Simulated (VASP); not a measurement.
# SrBrCl in VASP: vibrations by perturbation theory with PBE

Aim: the vibrations by perturbation theory of SrBrCl with PBE.

Everything below comes from runs of VASP 6.6.1. Logs are shortened: lines on timing, memory, paths and dates and some standing lists are left out, and cuts for length are marked.

## (1) The cell of the first run

The cell holds a sheet with vacuum, 3 atoms: a = 4.297 Å, b = 4.297 Å, c = 30.904 Å, α = 90.00°, β = 90.00°, γ = 120.00°.

## (2) Vibrations by perturbation theory, PBE

Input file INCAR:

```
SYSTEM = SrBrCl
PREC = Accurate
ENCUT = 520
EDIFF = 1E-8
ISMEAR = 0
SIGMA = 0.01
LREAL = .FALSE.
LASPH = .TRUE.
NELM = 60
ALGO = Normal
ISIF = 2
LWAVE = .FALSE.
LCHARG = .TRUE.
LDIPOL = .TRUE.
IDIPOL = 3
DIPOL = 0.5 0.5 0.292
GGA = PE
IBRION = 8
NSW = 1
```

Input file KPOINTS:

```
Automatic mesh
0
G
  6 6 1
  0 0 0
```

Input file POSCAR:

```
SrBrCl
1.0
    4.2969841797      0.0000000000      0.0000000000
   -2.1484920898      3.7212974593      0.0000000000
    0.0000000000      0.0000000000     30.9038411200
Sr Br Cl
1 1 1
Direct
    0.0000000000      0.0000000000      0.2949670477
    0.3333333333      0.6666666667      0.2352521355
    0.3333333333      0.6666666667      0.3469533305
```

Potentials or basis: VASP PAW PBE potentials, release 64 (Sr_sv, Br, Cl).

Started as:

```sh
$ cat potpaw_PBE.64/Sr_sv/POTCAR potpaw_PBE.64/Br/POTCAR potpaw_PBE.64/Cl/POTCAR > POTCAR
$ mpirun -np 1 vasp_std > vasp.out
```

OUTCAR:

```text
SYSTEM = SrBrCl
   PREC = Accurate
   ENCUT = 520
   EDIFF = 1E-8
   ISMEAR = 0
   LREAL = .FALSE.
   LASPH = .TRUE.
   NELM = 60
   ISIF = 2
   GGA = PE
   IBRION = 8
   NSW = 1

 ion  position               nearest neighbor table
   1  0.000  0.000  0.295-   3 2.96   3 2.96   3 2.96   2 3.09   2 3.09   2 3.09
   2  0.333  0.667  0.235-   1 3.09   1 3.09   1 3.09
   3  0.333  0.667  0.347-   1 2.96   1 2.96   1 2.96

  LATTYP: Found a hexagonal cell.
 ALAT       =     4.2969841797
 C/A-ratio  =     7.1919839189

  Lattice vectors:

 A1 = (   4.2969841797,   0.0000000000,   0.0000000000)
 A2 = (  -2.1484920898,   3.7212974593,   0.0000000000)
 A3 = (   0.0000000000,   0.0000000000,  30.9038411200)

Analysis of symmetry for initial positions (statically):
=====================================================================
 Subroutine PRICEL returns:
 Original cell was already a primitive cell.

 Routine SETGRP: Setting up the symmetry group for a
 hexagonal supercell.

 Subroutine GETGRP returns: Found  6 space group operations
 (whereof  6 operations were pure point group operations)
 out of a pool of 24 trial point group operations.

The static configuration has the point symmetry C_3v.

Analysis of symmetry for dynamics (positions and initial velocities):
=====================================================================
 Subroutine PRICEL returns:
 Original cell was already a primitive cell.

 Routine SETGRP: Setting up the symmetry group for a
 hexagonal supercell.

 Subroutine GETGRP returns: Found  6 space group operations
 (whereof  6 operations were pure point group operations)
 out of a pool of 24 trial point group operations.

The dynamic configuration has the point symmetry C_3v.

 Subroutine INISYM returns: Found  6 space group operations
 (whereof  6 operations are pure point group operations),
 and found     1 'primitive' translations

----------------------------------------------------------------------------------------

                                     Primitive cell

  volume of cell :     494.1634

  direct lattice vectors                    reciprocal lattice vectors
     4.296984180  0.000000000  0.000000000     0.232721359  0.134361740  0.000000000
    -2.148492090  3.721297459  0.000000000     0.000000000  0.268723479  0.000000000
     0.000000000  0.000000000 30.903841120     0.000000000  0.000000000  0.032358437

  length of vectors
     4.296984180  4.296984180 30.903841120     0.268723479  0.268723479  0.032358437

  position of ions in fractional coordinates (direct lattice)
     0.000000000  0.000000000  0.294967048
     0.333333333  0.666666667  0.235252135
     0.333333333  0.666666667  0.346953330

  ion indices of the primitive-cell ions
   primitive index   ion index
                 1           1
                 2           2
                 3           3

----------------------------------------------------------------------------------------

 KPOINTS: Automatic mesh

Automatic generation of k-mesh.
 Grid dimensions read from file:
 generate k-points for:    6    6    1

 Generating k-lattice:

  Cartesian coordinates                     Fractional coordinates (reciprocal lattice)
     0.038786893  0.022393623  0.000000000     0.166666667  0.000000000  0.000000000
     0.000000000  0.044787247  0.000000000     0.000000000  0.166666667  0.000000000
     0.000000000  0.000000000  0.032358437     0.000000000  0.000000000  1.000000000

  Length of vectors
     0.044787247  0.044787247  0.032358437

  Shift w.r.t. Gamma in fractional coordinates (k-lattice)
     0.000000000  0.000000000  0.000000000

 Subroutine IBZKPT returns following result:
 ===========================================

 Found      7 irreducible k-points:

 Following reciprocal coordinates:
            Coordinates               Weight
  0.000000  0.000000  0.000000      1.000000
  0.166667 -0.000000  0.000000      6.000000
  0.333333  0.000000  0.000000      6.000000
  0.500000  0.000000  0.000000      3.000000
  0.166667  0.166667  0.000000      6.000000
  0.333333  0.166667  0.000000     12.000000
  0.333333  0.333333  0.000000      2.000000
   k-points           NKPTS =      7   k-points in BZ     NKDIM =      7   number of bands    NBANDS=     16
   number of dos      NEDOS =    301   number of ions     NIONS =      3
   total plane-waves  NPLWV = 245760
[... 31 lines left out ...]
   EFERMI_NEDOS =   21; number of points for ismear=-14 and -15
   IALGO  =     38    algorithm
   IMIX   =      4    mixing-type and parameters
     AMIX     =   0.40;   BMIX     =  1.00
     AMIX_MAG =   1.60;   BMIX_MAG =  1.00
  volume/ion in A,a.u.               =     164.72      1111.59
  Fermi-wavevector in a.u.,A,eV,Ry     =   0.597294  1.128723  4.854021  0.356760
  Thomas-Fermi vector in A             =   1.647965
   LORBIT       =      0    0 simple, 1 ext, 2 COOP (PROOUT), +10 PAW based schemes
   GGA     = PE    functional components
   LHFCALC =     F    Hartree Fock is set to
   AEXX    =    0.0000 exact exchange contribution
   IVDW    =     0    specifies the selected vdW correction
   LEPSILON=     F    determine dielectric tensor
   LRPA    =     F    only Hartree local field effects (RPA)
 non-spin polarized calculation
 Gauss-broadening in eV      SIGMA  =   0.01
  energy-cutoff  :      520.00
  volume of cell :      494.16
 maximum number of plane-waves:     13342
 NGX is ok and might be reduce to    32
   NGX = 15   NGY = 15   NGZ =115

 dipolmoment           0.000000      0.000000      0.000003 electrons x Angstroem

--------------------------------------- Ionic step        1  -------------------------------------------

 number of electron      24.0000001 magnetization

 dipolmoment           0.000000      0.000000     -0.022525 electrons x Angstroem

 Free energy of the ion-electron system (eV)
  ---------------------------------------------------
  ext. energy  EPLUGINS =         0.00000000
  ---------------------------------------------------
  free energy    TOTEN  =       -11.56574499 eV

  energy without entropy =      -11.56574499  energy(sigma->0) =      -11.56574499

 E-fermi :  -6.1586     XC(G=0):  -1.8828

 val. band max:       -6.3086234099   @ k =   0.1667   0.1667   0.0000
 cond. band min:      -1.6805896307   @ k =   0.0000   0.0000   0.0000
 fundamental gap:      4.6280337792
 Fermi energy:        -6.1586342235

 k-point     1 :       0.0000    0.0000    0.0000
  band No.  band energies     occupation
      1     -39.5756      2.00000
      2     -21.7123      2.00000
      3     -21.5527      2.00000
      4     -21.5527      2.00000
      5     -19.2081      2.00000
      6     -18.4917      2.00000
[... 112 lines left out ...]
      5     -19.0056      2.00000
      6     -18.4657      2.00000
[... 8 lines left out ...]
     15       1.3658      0.00000
     16       1.5442      0.00000

------------------------ aborting loop because EDIFF is reached ----------------------------------------

 vacuum level on the upper side and lower side of the slab       (xc-potential included)        -0.133         0.118

  FORCE on cell =-STRESS in cart. coord.  units (eV):
  Direction    XX          YY          ZZ          XY          YZ          ZX
  --------------------------------------------------------------------------------------
  -------------------------------------------------------------------------------------
  Total        0.0550141      0.0550141      0.0471248      0.0000000      0.0000000      0.0000000
  in kB        0.1783668      0.1783668      0.1527882      0.0000000      0.0000000      0.0000000
  external PRESSURE =       0.1698406 kB  Pullay stress =       0.0000000 kB

 VOLUME and BASIS-vectors are now :
 -----------------------------------------------------------------------------
  energy-cutoff  :      520.00
  volume of cell :      494.16
      direct lattice vectors                 reciprocal lattice vectors
     4.296984180  0.000000000  0.000000000     0.232721359  0.134361740  0.000000000
    -2.148492090  3.721297459  0.000000000     0.000000000  0.268723479  0.000000000
     0.000000000  0.000000000 30.903841120     0.000000000  0.000000000  0.032358437

 POSITION                                       TOTAL-FORCE (eV/Angst)
 -----------------------------------------------------------------------------------
      0.00000      0.00000      9.11561         0.000000     -0.000000     -0.001891
     -0.00000      2.48086      7.27019         0.000000      0.000000     -0.017493
     -0.00000      2.48086     10.72219        -0.000000     -0.000000      0.019384
 -----------------------------------------------------------------------------------
    total drift:                                0.000000     -0.000000      0.000046

  FREE ENERGIE OF THE ION-ELECTRON SYSTEM (eV)
  ---------------------------------------------------
  free  energy   TOTEN  =       -11.5657449853 eV

  energy  without entropy=      -11.5657449853  energy(sigma->0) =      -11.56574499

[... ionic steps 2 to 9 ...]

--------------------------------------- Ionic step       10  -------------------------------------------

------------------------ aborting loop because EDIFF is reached ----------------------------------------

[... ionic steps 11 to 11 ...]

--------------------------------------- Ionic step       12  -------------------------------------------

 Free energy of the ion-electron system (eV)
  ---------------------------------------------------
  ---------------------------------------------------
  free energy    TOTEN  =        -0.21769228 eV

  energy without entropy =       -0.21769228

------------------------ aborting loop because EDIFF is reached ----------------------------------------

 INTERNAL STRAIN TENSOR  FOR ION    3  DIRECTION 3   (eV/Angst):
 -----------------------------------------------------------------------------
    -4.53134 -0.00000 -0.00000
    -0.00000 -4.53134 -0.00000
    -0.00000  0.00000-10.93065

 INTERNAL STRAIN TENSOR FOR ION    3 for displacements in x,y,z  (eV/Angst):
          X           Y           Z          XY          YZ          ZX
  --------------------------------------------------------------------------------
  x     0.00000    -0.00000    -0.00000     1.34023    -0.00000    -1.70419
  y     1.34023    -1.34023    -0.00000    -0.00000    -1.81534    -0.00000
  z    -4.53134    -4.53134   -10.93065    -0.00000    -0.00000     0.00000

 SECOND DERIVATIVES (NOT SYMMETRIZED)
 ------------------------------------
               1X          1Y          1Z          2X          2Y          2Z          3X          3Y          3Z
  1X    -3.124253   -0.000000    0.000000    1.496877    0.000000    0.000000    1.627376    0.000000    0.000000
  1Y    -0.000000   -3.124253    0.000000    0.000000    1.496877    0.000000    0.000000    1.627376   -0.000000
  1Z    -0.000000    0.000000  -10.627309   -0.000000   -0.000000    5.278825    0.000000    0.000000    5.348484
  2X     1.494141    0.000000   -0.000000   -1.250911   -0.000000    0.000000   -0.243230   -0.000000   -0.000000
  2Y     0.000000    1.494141   -0.000000   -0.000000   -1.250911    0.000000   -0.000000   -0.243230    0.000000
  2Z     0.000000   -0.000000    1.229990   -0.000000   -0.000000   -3.496684   -0.000000    0.000000    2.266695
  3X     1.628259    0.000000    0.000000   -0.238771   -0.000000    0.000000   -1.389488   -0.000000    0.000000
  3Y     0.000000    1.628259    0.000000   -0.000000   -0.238771    0.000000   -0.000000   -1.389488   -0.000000
  3Z     0.000000    0.000000    1.126660    0.000000    0.000000    2.144289    0.000000    0.000000   -3.270949

 Eigenvectors and eigenvalues of the dynamical matrix
 ----------------------------------------------------

   1 f  =    6.387204 THz    40.131984 2PiTHz  213.054178 cm-1    26.415340 meV
             X         Y         Z           dx          dy          dz
      0.000000  0.000000  9.115615     0.000000   -0.000000   -0.802263
     -0.000000  2.480865  7.270195    -0.000000    0.000000    0.053305
     -0.000000  2.480865 10.722191    -0.000000    0.000000    0.594586
[... 43 lines left out ...]
   9 f/i=    1.666634 THz    10.471767 2PiTHz   55.592910 cm-1     6.892639 meV
             X         Y         Z           dx          dy          dz
      0.000000  0.000000  9.115615    -0.000000   -0.000000   -0.445100
     -0.000000  2.480865  7.270195    -0.000000   -0.000000   -0.717147
     -0.000000  2.480865 10.722191    -0.000000   -0.000000   -0.536271

--------------------------------------------------------------------------------------------------------

 ELASTIC MODULI CONTR FROM IONIC RELAXATION (kBar)
 Direction    XX          YY          ZZ          XY          YZ          ZX
 --------------------------------------------------------------------------------
 XX         -17.4235     -2.9946    -33.1792     -0.0000     -0.8691     -0.0000
 YY          -2.9946    -17.4235    -33.1792     -0.0000      0.8691      0.0000
 ZZ         -33.1792    -33.1792   -108.2796     -0.0000     -0.0000      0.0000
 XY          -0.0000     -0.0000     -0.0000     -7.2145      0.0000     -0.9279
 YZ          -0.8691      0.8691     -0.0000      0.0000    -20.9593     -0.0000
 ZX          -0.0000      0.0000      0.0000     -0.9279     -0.0000    -19.5783
 --------------------------------------------------------------------------------

 vacuum level on the upper side and lower side of the slab         1.306         1.562
```

Run time: 35 min. Hardware: 1 thread of Intel Xeon 6975P-C, shared host; peak memory 1.1 GiB.

Results:

```yaml
Highest_phonon_frequency_at_Γ_LO-TO_splitting_left_out: 213 cm⁻¹
Most_unstable_mode: 56i cm⁻¹
```

Phonon frequencies in cm⁻¹ (negative: imaginary):
```csv
q point,frequencies
"(0.000, 0.000, 0.000)",-56 0 0 73 73 139 139 166 213
```

Caveat: some modes are imaginary.

Checking the settings:

There is a fault in the input of the VASP run above. The input combines linear response with the dipole correction (LDIPOL). VASP 6.6.1 accepts that, but its response along the slab's normal is then wrong, which can show as a false mode. The response step should run without the correction, or use finite differences.

The run was repeated with LDIPOL, IDIPOL and DIPOL removed from the response step, and nothing else changed.

|  | first run | second run |
| --- | --- | --- |
| lowest mode of the calculated cell (cm⁻¹) | -56 | 0 |
| highest mode of the calculated cell (cm⁻¹) | 213 | 215 |

A negative frequency stands for an imaginary one. With the change the lowest mode rises by 56 cm⁻¹. As far as this setting goes, the second run's values are the better ones. The other settings and the input cell are as before, and weren't tested.

Both runs used VASP 6.6.1, the later one in a build with local bug fixes that don't change this comparison. The second took 30 min on one core of an Intel Xeon 6975P-C, on a shared host.
